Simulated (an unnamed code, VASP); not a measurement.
# SiO2: VASP beside the unnamed code, part 2 of 3

Aim: how closely do two programs agree when they are given the same cell, functional and k mesh? The cell is taken from a series of runs on this material, whose earlier steps may have relaxed, scaled, displaced or heated it; both programs get it as it stands.

VASP 6.6.1 and the unnamed code.

So far: Set-up; the unnamed code: zone-centre phonons, LDA, pair 1.

## 3. VASP: zone-centre phonons, LDA, pair 1

Level of this step: LDA; plane waves and PAW (Si, O) (VASP).

The same cell, functional (in two slightly different forms) and mesh now go to VASP, with its own data sets.

Lines of VASP's logs that name or quote its potential files are left out.

The input, INCAR:

```
SYSTEM = SiO2
PREC = Accurate
ENCUT = 600
EDIFF = 1E-08
NELM = 120
ISMEAR = 0
SIGMA = 0.01
LREAL = .FALSE.
ALGO = Normal
GGA = CA
NBANDS = 14
LORBIT = 11
LWAVE = .FALSE.
LCHARG = .FALSE.
ISIF = 2
LDIPOL = .TRUE.
IDIPOL = 3
DIPOL = 0.5 0.5 0.348
LVHAR = .TRUE.
IBRION = 8
LASPH = .TRUE.
GGA_COMPAT = .FALSE.
EFERMI = MIDGAP
NELMDL = -8
KPAR = 2
```

The input, POSCAR:

```
SiO2
1.0
    2.5826657152      0.0000000000      0.0000000000
   -1.2913328576      2.1919210365      0.0000000000
    0.0000000000      0.0000000000     28.7000000000
Si O
1 2
Direct
    0.3334926668      0.6669853336      0.3484320557
    0.6665869999      0.3331739998      0.3857193645
    0.6665869999      0.3331739998      0.3111447469
```

The input, KPOINTS:

```
Automatic mesh
0
Gamma
12 12 1
0 0 0
```

The projector-augmented-wave data sets are Si and O (LDA family, release 64).

Run with:

```
mpirun -np 2 vasp_std
```

Numbers of over 12 decimals in the logs are rounded to 6 here.

The log of the run:

```text
[banner, memory and clock lines left out]
running    2 mpi-ranks, on    1 nodes
 distrk:  each k-point on    1 cores,    2 groups
 distr:  one band on    1 cores,    1 groups

 POSCAR found type information on POSCAR SiO
 POSCAR found :  2 types and       3 ions
 LDA part: xc-table for (Slater(with rela. corr.)+CA(PZ))
 , standard interpolation
 POSCAR, INCAR and KPOINTS ok, starting setup
 FFT: planning ... GRIDC
 FFT: planning ... GRID_SOFT
 FFT: planning ... GRID
 WAVECAR not read
 entering main loop
       N       E                     dE             d eps       ncg     rms          rms(c)
DAV:   1     0.166360078677E+03    0.16636E+03   -0.64906E+03  1236   0.949E+02
DAV:   2    -0.793292465252E+01   -0.17429E+03   -0.15294E+03  2132   0.210E+02
DAV:   3    -0.248392628488E+02   -0.16906E+02   -0.16762E+02  1558   0.884E+01
DAV:   4    -0.251214790252E+02   -0.28222E+00   -0.28146E+00  1588   0.132E+01
DAV:   5    -0.251271046044E+02   -0.56256E-02   -0.56225E-02  1570   0.177E+00
DAV:   6    -0.251272650395E+02   -0.16044E-03   -0.16041E-03  1600   0.296E-01
DAV:   7    -0.251272709056E+02   -0.58661E-05   -0.58659E-05  1636   0.518E-02
DAV:   8    -0.251272711548E+02   -0.24924E-06   -0.24924E-06  1624   0.101E-02    0.116E+01
DAV:   9    -0.229270584898E+02    0.22002E+01   -0.68478E+00  1498   0.211E+01    0.550E+00
DAV:  10    -0.228971919105E+02    0.29867E-01   -0.37080E-01  1630   0.463E+00    0.211E+00
DAV:  11    -0.228748690273E+02    0.22323E-01   -0.21623E-02  1558   0.140E+00    0.662E-01
DAV:  12    -0.228715675599E+02    0.33015E-02   -0.35301E-03  1606   0.549E-01    0.123E-01
DAV:  13    -0.228716564228E+02   -0.88863E-04   -0.22845E-04  1582   0.118E-01    0.458E-02
DAV:  14    -0.228717212660E+02   -0.64843E-04   -0.31791E-05  1630   0.449E-02    0.121E-02
[...]
DAV:  20    -0.228720523405E+02   -0.48982E-05   -0.76650E-08  1594   0.109E-03    0.639E-04
DAV:  21    -0.228720600807E+02   -0.77403E-05   -0.25262E-07  1438   0.165E-03    0.184E-04
DAV:  22    -0.228720620529E+02   -0.19721E-05   -0.32883E-08  1458   0.763E-04    0.223E-04
DAV:  23    -0.228720628746E+02   -0.82175E-06   -0.13415E-08  1342   0.402E-04    0.163E-04
DAV:  24    -0.228720632129E+02   -0.33824E-06   -0.26386E-09  1180   0.304E-04    0.520E-05
DAV:  25    -0.228720632682E+02   -0.55358E-07   -0.21660E-10  1316   0.106E-04    0.343E-05
DAV:  26    -0.228720633279E+02   -0.59631E-07   -0.25196E-10  1076   0.950E-05    0.240E-05
DAV:  27    -0.228720633354E+02   -0.75848E-08   -0.16377E-11  1256   0.378E-05
   1 F= -.22872063E+02 E0= -.22872063E+02  d E =0.000000E+00
 Linear response reoptimize wavefunctions to high precision
DAV:   1    -0.228720633427E+02   -0.72491E-08    0.91447E-12  1052   0.354E-05
DAV:   2    -0.228720633427E+02    0.25466E-10    0.21910E-11  1256   0.853E-06
 Linear response DOF=           6
 Linear response progress:
  Degree of freedom:   1/  6
       N       E                     dE             d eps       ncg     rms          rms(c)
RMM:   1    -0.128344258751E-01   -0.12834E-01    0.94768E-03  4672   0.102E+00
RMM:   2    -0.121870103854E-01    0.64742E-03   -0.54659E-04  3539   0.186E-01    0.140E-01
RMM:   3    -0.121618157749E-01    0.25195E-04   -0.85151E-05  3369   0.515E-02    0.833E-02
RMM:   4    -0.122343015344E-01   -0.72486E-04   -0.11026E-04  3604   0.577E-02    0.498E-03
RMM:   5    -0.122110095573E-01    0.23292E-04   -0.24926E-06  3637   0.104E-02    0.155E-03
RMM:   6    -0.122090759969E-01    0.19336E-05   -0.45478E-07  3793   0.180E-03    0.410E-04
RMM:   7    -0.122078418166E-01    0.12342E-05   -0.17118E-07  3886   0.675E-04    0.614E-05
RMM:   8    -0.122077356903E-01    0.10613E-06   -0.50860E-08  3948   0.131E-04    0.317E-05
RMM:   9    -0.122078028631E-01   -0.67173E-07   -0.32828E-08  3963   0.424E-05    0.255E-06
RMM:  10    -0.122078035336E-01   -0.67051E-09   -0.91572E-09  4013   0.190E-05    0.108E-06
 first order change of Fermi-energy  -0.36421E-04
 force on displaced ion       1 direction 1 : -12.231  -0.001   0.000
 Linear response progress:
  Degree of freedom:   2/  6
       N       E                     dE             d eps       ncg     rms          rms(c)
RMM:   1    -0.126887673927E-01   -0.12689E-01    0.95685E-03  2695   0.101E+00
RMM:   2    -0.120571826723E-01    0.63158E-03   -0.56458E-04  2057   0.187E-01    0.145E-01
RMM:   3    -0.120189726031E-01    0.38210E-04   -0.55821E-05  1953   0.546E-02    0.864E-02
RMM:   4    -0.120870404486E-01   -0.68068E-04   -0.69124E-05  2147   0.598E-02    0.521E-03
RMM:   5    -0.120748214080E-01    0.12219E-04   -0.12205E-06  2185   0.864E-03    0.209E-03
RMM:   6    -0.120683698273E-01    0.64516E-05   -0.22860E-07  2255   0.364E-03    0.439E-04
RMM:   7    -0.120673566467E-01    0.10132E-05   -0.52073E-09  2306   0.781E-04    0.850E-05
RMM:   8    -0.120671575992E-01    0.19905E-06    0.32335E-09  2329   0.158E-04    0.353E-05
RMM:   9    -0.120672469404E-01   -0.89341E-07   -0.44697E-10  2290   0.566E-05    0.711E-06
RMM:  10    -0.120672574696E-01   -0.10529E-07   -0.10292E-09  2332   0.275E-05    0.551E-06
RMM:  11    -0.120672599938E-01   -0.25242E-08   -0.20982E-09  2320   0.554E-05    0.216E-06
 first order change of Fermi-energy  -0.43711E+00
 force on displaced ion       1 direction 2 :   0.000 -13.765  -0.000
 Linear response progress:
[...]
RMM:   4    -0.442749229465E-01    0.10428E-02   -0.74289E-04  2334   0.183E-01    0.121E-01
RMM:   5    -0.432329239167E-01    0.10420E-02   -0.34353E-03  2437   0.360E-01    0.345E-02
RMM:   6    -0.433525185678E-01   -0.11959E-03   -0.17509E-04  2338   0.653E-02    0.160E-02
RMM:   7    -0.433984782819E-01   -0.45960E-04   -0.41832E-05  2330   0.338E-02    0.434E-03
RMM:   8    -0.434997406716E-01   -0.10126E-03   -0.22246E-05  2226   0.186E-02    0.179E-03
RMM:   9    -0.435331755781E-01   -0.33435E-04   -0.86550E-06  2375   0.971E-03    0.127E-03
RMM:  10    -0.435524813962E-01   -0.19306E-04   -0.34667E-06  2336   0.462E-03    0.559E-04
RMM:  11    -0.435550551179E-01   -0.25737E-05   -0.18306E-06  2334   0.230E-03    0.331E-04
RMM:  12    -0.435542862612E-01    0.76886E-06   -0.65423E-07  2401   0.141E-03    0.163E-04
RMM:  13    -0.435508764296E-01    0.34098E-05   -0.46687E-07  2399   0.660E-04    0.922E-05
RMM:  14    -0.435473629059E-01    0.35135E-05   -0.21725E-08  2374   0.353E-04    0.680E-05
RMM:  15    -0.435442658518E-01    0.30971E-05   -0.15445E-07  2388   0.299E-04    0.305E-05
RMM:  16    -0.435423576067E-01    0.19082E-05   -0.20692E-08  2353   0.215E-04    0.118E-05
RMM:  17    -0.435419658638E-01    0.39174E-06   -0.66139E-08  2359   0.765E-05    0.434E-06
RMM:  18    -0.435416925760E-01    0.27329E-06   -0.17388E-09  2342   0.793E-05    0.407E-06
RMM:  19    -0.435416561472E-01    0.36429E-07   -0.46049E-08  2327   0.281E-05    0.152E-06
RMM:  20    -0.435416485902E-01    0.75570E-08   -0.36132E-08  2201   0.184E-05    0.528E-07
 first order change of Fermi-energy   0.47661E-01
 force on displaced ion       1 direction 3 :   0.000   0.000 -38.984
 Linear response progress:
  Degree of freedom:   4/  6
       N       E                     dE             d eps       ncg     rms          rms(c)
RMM:   1    -0.344849726966E+00   -0.34485E+00    0.27811E-01  4271   0.433E+00
RMM:   2    -0.339290832229E+00    0.55589E-02   -0.11894E-02  3452   0.672E-01    0.225E-01
RMM:   3    -0.340649829656E+00   -0.13590E-02   -0.79718E-04  3136   0.197E-01    0.123E-01
RMM:   4    -0.342695648063E+00   -0.20458E-02   -0.54063E-04  3250   0.164E-01    0.207E-02
RMM:   5    -0.342630565012E+00    0.65083E-04   -0.25654E-05  3656   0.341E-02    0.376E-03
RMM:   6    -0.342592278470E+00    0.38287E-04   -0.69452E-07  3841   0.718E-03    0.863E-04
RMM:   7    -0.342605711929E+00   -0.13433E-04   -0.81515E-08  4012   0.171E-03    0.208E-04
RMM:   8    -0.342605231701E+00    0.48023E-06   -0.36331E-09  4072   0.310E-04    0.634E-05
RMM:   9    -0.342605470041E+00   -0.23834E-06   -0.18983E-09  4100   0.965E-05    0.228E-05
RMM:  10    -0.342605442853E+00    0.27188E-07   -0.21070E-09  3990   0.581E-05    0.290E-06
RMM:  11    -0.342605479416E+00   -0.36563E-07   -0.71042E-09  4127   0.458E-05    0.110E-06
RMM:  12    -0.342605465028E+00    0.14388E-07   -0.20615E-08  3857   0.439E-05    0.319E-07
RMM:  13    -0.342605467111E+00   -0.20835E-08    0.10705E-08  3661   0.434E-05    0.126E-07
 first order change of Fermi-energy  -0.51608E-04
 force on displaced ion       2 direction 1 :  -1.116   0.005   0.004
 Linear response progress:
  Degree of freedom:   5/  6
       N       E                     dE             d eps       ncg     rms          rms(c)
RMM:   1    -0.344531001438E+00   -0.34453E+00    0.27532E-01  2475   0.433E+00
RMM:   2    -0.338944628560E+00    0.55864E-02   -0.12062E-02  2035   0.679E-01    0.222E-01
RMM:   3    -0.340326351994E+00   -0.13817E-02   -0.74977E-04  1813   0.195E-01    0.122E-01
RMM:   4    -0.342385448170E+00   -0.20591E-02   -0.51226E-04  1886   0.161E-01    0.204E-02
RMM:   5    -0.342340887633E+00    0.44561E-04   -0.25171E-05  2229   0.339E-02    0.487E-03
RMM:   6    -0.342296099135E+00    0.44788E-04   -0.13059E-06  2271   0.787E-03    0.114E-03
RMM:   7    -0.342296812396E+00   -0.71326E-06   -0.98439E-08  2352   0.167E-03    0.479E-04
RMM:   8    -0.342304553915E+00   -0.77415E-05    0.43913E-08  2195   0.705E-04    0.103E-04
RMM:   9    -0.342303323691E+00    0.12302E-05    0.18309E-08  2357   0.209E-04    0.404E-05
RMM:  10    -0.342303636092E+00   -0.31240E-06    0.17082E-08  2371   0.859E-05    0.114E-05
RMM:  11    -0.342303687497E+00   -0.51406E-07    0.20945E-08  2372   0.539E-05    0.347E-06
RMM:  12    -0.342303682585E+00    0.49125E-08    0.26479E-08  2320   0.505E-05    0.179E-06
 first order change of Fermi-energy   0.21835E+00
 force on displaced ion       2 direction 2 :   0.000  -2.006  -0.497
 Linear response progress:
  Degree of freedom:   6/  6
       N       E                     dE             d eps       ncg     rms          rms(c)
RMM:   1    -0.408101564574E+00   -0.40810E+00    0.68346E-01  2972   0.484E+00
RMM:   2    -0.402667793469E+00    0.54338E-02   -0.22579E-02  2236   0.110E+00    0.349E-01
RMM:   3    -0.402295043513E+00    0.37275E-03   -0.85263E-03  2183   0.578E-01    0.151E-01
[... 13 lines left out ...]
RMM:  17    -0.403485909320E+00    0.36943E-06   -0.19082E-07  2360   0.111E-04    0.195E-06
RMM:  18    -0.403485852833E+00    0.56488E-07    0.12439E-08  2348   0.653E-05    0.171E-06
RMM:  19    -0.403485858327E+00   -0.54944E-08   -0.40771E-08  2281   0.601E-05    0.555E-07
 first order change of Fermi-energy  -0.19669E+01
 force on displaced ion       2 direction 3 :   0.000  -0.600 -40.509
 Linear response finished
```

Hardware: 2 MPI ranks of Intel Xeon Platinum 8488C (Sapphire Rapids), shared host.

OUTCAR, selected parts (step 3):

```text
ion  position               nearest neighbor table
   1  0.333  0.667  0.348-   2 1.81   3 1.81   2 1.83   2 1.83   3 1.83   3 1.83
   2  0.667  0.333  0.386-   1 1.81   1 1.83   1 1.83
   3  0.667  0.333  0.311-   1 1.81   1 1.83   1 1.83

  LATTYP: Found a base centered orthorhombic cell.
 ALAT       =     2.5826657152
 B/A-ratio  =     1.6974097914
 C/A-ratio  =    11.1125492669

 Subroutine GETGRP returns: Found  4 space group operations
 (whereof  2 operations were pure point group operations)

The static configuration has the point symmetry C_1h.
 The point group associated with its full space group is C_2v.

 Found     43 irreducible k-points:

   k-points           NKPTS =     43   k-points in BZ     NKDIM =     43   number of bands    NBANDS=     14

   dimension x,y,z NGX =    24 NGY =   20 NGZ =  240
   dimension x,y,z NGXF=    48 NGYF=   40 NGZF=  480

   ENCUT  =  600.0 eV  44.10 Ry    6.64 a.u.   5.16  5.08 57.32*2*pi/ulx,y,z

   NELECT =      16.0000    total number of electrons

 k-points in reciprocal lattice and weights: Automatic mesh
   0.00000000  0.00000000  0.00000000       0.007
   0.08333333  0.00000000  0.00000000       0.028
   0.16666667  0.00000000  0.00000000       0.028
   0.25000000  0.00000000  0.00000000       0.028
   0.33333333  0.00000000  0.00000000       0.028
   0.41666667  0.00000000  0.00000000       0.028
   0.50000000  0.00000000  0.00000000       0.014
   0.00000000  0.08333333  0.00000000       0.014
   0.08333333  0.08333333  0.00000000       0.028
[...]
0.16666667  0.41666667  0.00000000       0.014
   0.00000000  0.50000000  0.00000000       0.007

 dipolmoment           0.000000      0.000000      0.000000 electrons x Angstroem

 average (electrostatic) potential at core
       1 -97.6901       2 -82.0548       3 -82.0548

  Total        0.7082926      2.4001933      0.0934086      0.0000000      0.0000000      0.0000000
  in kB        6.9847083     23.6691035      0.9211329      0.0000000      0.0000000      0.0000000
  external PRESSURE =      10.5249815 kB  Pullay stress =       0.0000000 kB

  energy-cutoff  :      600.00
  volume of cell :      162.47
      direct lattice vectors                 reciprocal lattice vectors
     2.582665715  0.000000000  0.000000000     0.387196839  0.228110407  0.000000000
    -1.291332858  2.191921037  0.000000000     0.000000000  0.456220814  0.000000000
     0.000000000  0.000000000 28.700000000     0.000000000  0.000000000  0.034843206

 POSITION                                       TOTAL-FORCE (eV/Angst)
 -----------------------------------------------------------------------------------
     -0.00000      1.46198     10.00000         0.000000     -0.011717      0.000000
      1.29133      0.73029     11.07015         0.000000      0.005859      0.087983
      1.29133      0.73029      8.92985         0.000000      0.005859     -0.087983
 -----------------------------------------------------------------------------------
    total drift:                                0.000015     -0.000591      0.000107

 Eigenvectors and eigenvalues of the dynamical matrix
 ----------------------------------------------------

   1 f  =   30.120057 THz   189.249902 2PiTHz 1004.696971 cm-1   124.566492 meV
             X         Y         Z           dx          dy          dz
     -0.000000  1.461979 10.000000     0.000000   -0.000000   -0.622293
      1.291333  0.730291 11.070146    -0.000000    0.009364    0.553433
      1.291333  0.730291  8.929854    -0.000000   -0.009364    0.553433

   2 f  =   26.261669 THz   165.006936 2PiTHz  875.995001 cm-1   108.609489 meV
             X         Y         Z           dx          dy          dz
     -0.000000  1.461979 10.000000     0.000000   -0.016727    0.000000
      1.291333  0.730291 11.070146    -0.000000    0.011121    0.706920
      1.291333  0.730291  8.929854    -0.000000    0.011121   -0.706920

   3 f  =   14.987882 THz    94.171642 2PiTHz  499.941940 cm-1    61.984873 meV
             X         Y         Z           dx          dy          dz
     -0.000000  1.461979 10.000000    -0.000000   -0.729647   -0.000000
      1.291333  0.730291 11.070146     0.000000    0.483264   -0.016235
      1.291333  0.730291  8.929854     0.000000    0.483264    0.016235

   4 f  =   14.135123 THz    88.813599 2PiTHz  471.496959 cm-1    58.458146 meV
             X         Y         Z           dx          dy          dz
     -0.000000  1.461979 10.000000    -0.729866    0.000000   -0.000000
      1.291333  0.730291 11.070146     0.483371   -0.000000    0.000000
      1.291333  0.730291  8.929854     0.483371   -0.000000   -0.000000

   5 f/i=    0.001694 THz     0.010646 2PiTHz    0.056520 cm-1     0.007008 meV
             X         Y         Z           dx          dy          dz
     -0.000000  1.461979 10.000000     0.000000   -0.683619    0.000000
      1.291333  0.730291 11.070146     0.000000   -0.516074    0.000031
      1.291333  0.730291  8.929854     0.000000   -0.516074   -0.000031

   6 f/i=    0.001780 THz     0.011186 2PiTHz    0.059387 cm-1     0.007363 meV
             X         Y         Z           dx          dy          dz
     -0.000000  1.461979 10.000000     0.683590    0.000000   -0.000000
      1.291333  0.730291 11.070146     0.516093    0.000000   -0.000000
      1.291333  0.730291  8.929854     0.516093    0.000000    0.000000

   7 f/i=    4.434878 THz    27.865163 2PiTHz  147.931623 cm-1    18.341175 meV
             X         Y         Z           dx          dy          dz
     -0.000000  1.461979 10.000000     0.000000    0.000000    0.782208
      1.291333  0.730291 11.070146     0.000000   -0.019706    0.440099
      1.291333  0.730291  8.929854     0.000000    0.019706    0.440099

   8 f/i=    6.633212 THz    41.677703 2PiTHz  221.260151 cm-1    27.432750 meV
             X         Y         Z           dx          dy          dz
     -0.000000  1.461979 10.000000     0.000000    0.000000   -0.030054
      1.291333  0.730291 11.070146     0.000000   -0.706770   -0.004938
      1.291333  0.730291  8.929854    -0.000000    0.706770   -0.004938

   9 f/i=    7.698765 THz    48.372768 2PiTHz  256.803160 cm-1    31.839520 meV
             X         Y         Z           dx          dy          dz
     -0.000000  1.461979 10.000000     0.000000    0.000000   -0.000000
      1.291333  0.730291 11.070146     0.707107    0.000000   -0.000000
      1.291333  0.730291  8.929854    -0.707107   -0.000000   -0.000000

 ELASTIC MODULI CONTR FROM IONIC RELAXATION (kBar)
 Direction    XX          YY          ZZ          XY          YZ          ZX
 --------------------------------------------------------------------------------
 XX          -1.6999     -0.5402      8.5297      0.0000      0.0000     -0.0000
 YY          -0.5402     -0.4017    -12.2454      0.0000     -0.0000     -0.0000
 ZZ           8.5297    -12.2454  -1015.1682     -0.0000     -0.0000      0.0000
 XY           0.0000      0.0000     -0.0000     -2.3825      0.0000     -0.0000
 YZ           0.0000     -0.0000     -0.0000      0.0000     -0.2151      0.0000
 ZX          -0.0000     -0.0000      0.0000     -0.0000      0.0000     -0.0000
 --------------------------------------------------------------------------------

 vacuum level on the upper side and lower side of the slab         2.382         2.382
```

The gap is read on the k-mesh alone, so it is an upper bound where the band edges lie off the mesh. Energies printed during the response cycles are not total energies of the cell.

## 4. Side by side

Known differences besides the potentials themselves: the two LDA forms differ slightly; fixed occupations in the unnamed code, narrow Gaussian smearing in VASP; the unnamed code cuts the interaction across the vacuum, VASP repeats the sheet with a dipole correction (LDIPOL); the cutoff is 420 eV in the unnamed code and 600 eV in VASP; VASP's log shows a relativistic correction to its local exchange, the unnamed code's none. Total energies have different zeros and are not compared.

Compared:

| quantity | unnamed code | VASP | difference |
| --- | --- | --- | --- |
| frequency 3 of the sorted lists (cm⁻¹) | 0.0 | -147.9 | +147.9 |

That frequency is where the two lists differ most. Here are all the zone-centre modes by rising frequency (cm⁻¹; imaginary ones negative). Three are rigid translations and should lie at zero:

| program | modes |
| --- | --- |
| unnamed code | -263.8, -230.7, 0.0, 0.0, 0.0, 464.1, 492.4, 876.7, 931.5 |
| VASP | -256.8, -221.3, -147.9, -0.1, -0.1, 471.5, 499.9, 876.0, 1004.7 |

Not compared: the zone-centre modes one by one (VASP has an acoustic mode far from zero). Where the cell holds vacuum, a pressure given here is an average over it and none of the material.

## Correction: the dipole correction in a response run

The input of VASP's phonon run in step 3 combines linear response (IBRION = 8) with the dipole correction (LDIPOL). VASP doesn't warn of that, but in this version the combination can spoil the modes that move atoms along the normal. The modes show it: a free slab can be moved in any direction at no cost, so three of them must be zero, yet only two lie within 10 cm⁻¹ of zero.

The rerun leaves the dipole correction out. Changes to INCAR:

```diff
-LDIPOL = .TRUE.
-IDIPOL = 3
-DIPOL = 0.5 0.5 0.348
-LVHAR = .TRUE.
```

Before and after:

| run | LDIPOL |
| --- | --- |
| first run | on |
| rerun | off |
| finite displacements | on |

The modes in cm⁻¹, with imaginary ones negative and each column sorted, so that a row need not be the same vibration throughout:

| no. | first run | rerun | finite displacements | unnamed code, unchanged |
| --- | --- | --- | --- | --- |
| 1 | -256.8 | -256.8 | -257.8 | -263.8 |
| 2 | -221.3 | -221.2 | -223.7 | -230.7 |
| 3 | -147.9 | -0.1 | -0.1 | 0.0 |
| 4 | -0.1 | -0.1 | 0.0 | 0.0 |
| 5 | -0.1 | 0.4 | 0.2 | 0.0 |
| 6 | 471.5 | 471.5 | 471.7 | 464.1 |
| 7 | 499.9 | 499.9 | 500.0 | 492.4 |
| 8 | 876.0 | 874.9 | 875.0 | 876.7 |
| 9 | 1004.7 | 920.6 | 925.9 | 931.5 |

Finite displacements (IBRION = 6) are an independent check, and do work with the dipole correction. Row by row, the rerun and that check differ by at most 5.3 cm⁻¹. The first run was on 2 MPI ranks of Intel Xeon Platinum 8488C (Sapphire Rapids), shared host. The new runs used another build of VASP 6.6.1, on 2 MPI ranks of AMD EPYC (Zen 3) in a virtual machine, shared host.

Row by row, the first run and the rerun differ most at no. 3 (-147.9 against -0.1 cm⁻¹) and no. 9 (1004.7 against 920.6 cm⁻¹). Row by row, the rerun and the unnamed code differ most at no. 2 (-221.2 against -230.7 cm⁻¹) and no. 9 (920.6 against 931.5 cm⁻¹). These values supersede the first ones. Other numbers and conclusions above still rest on the first settings, and may be off too.

(Part 2 of 3 ends here.)

[Lines on the potential files, build, host, timing and source positions are cut from VASP's logs without a mark.]

[Logs are printed without paths, hosts, clocks, repeated set-up lines and the standing remarks that a program may print on its own settings, such as how far it seeks lower states.]

[Hosts, paths, dates, database ids (printed as entryN), source tags and the programs' standing remarks are cut or masked in the printed files.]

[VASP runs that did not converge can be left out without a line of their own.]
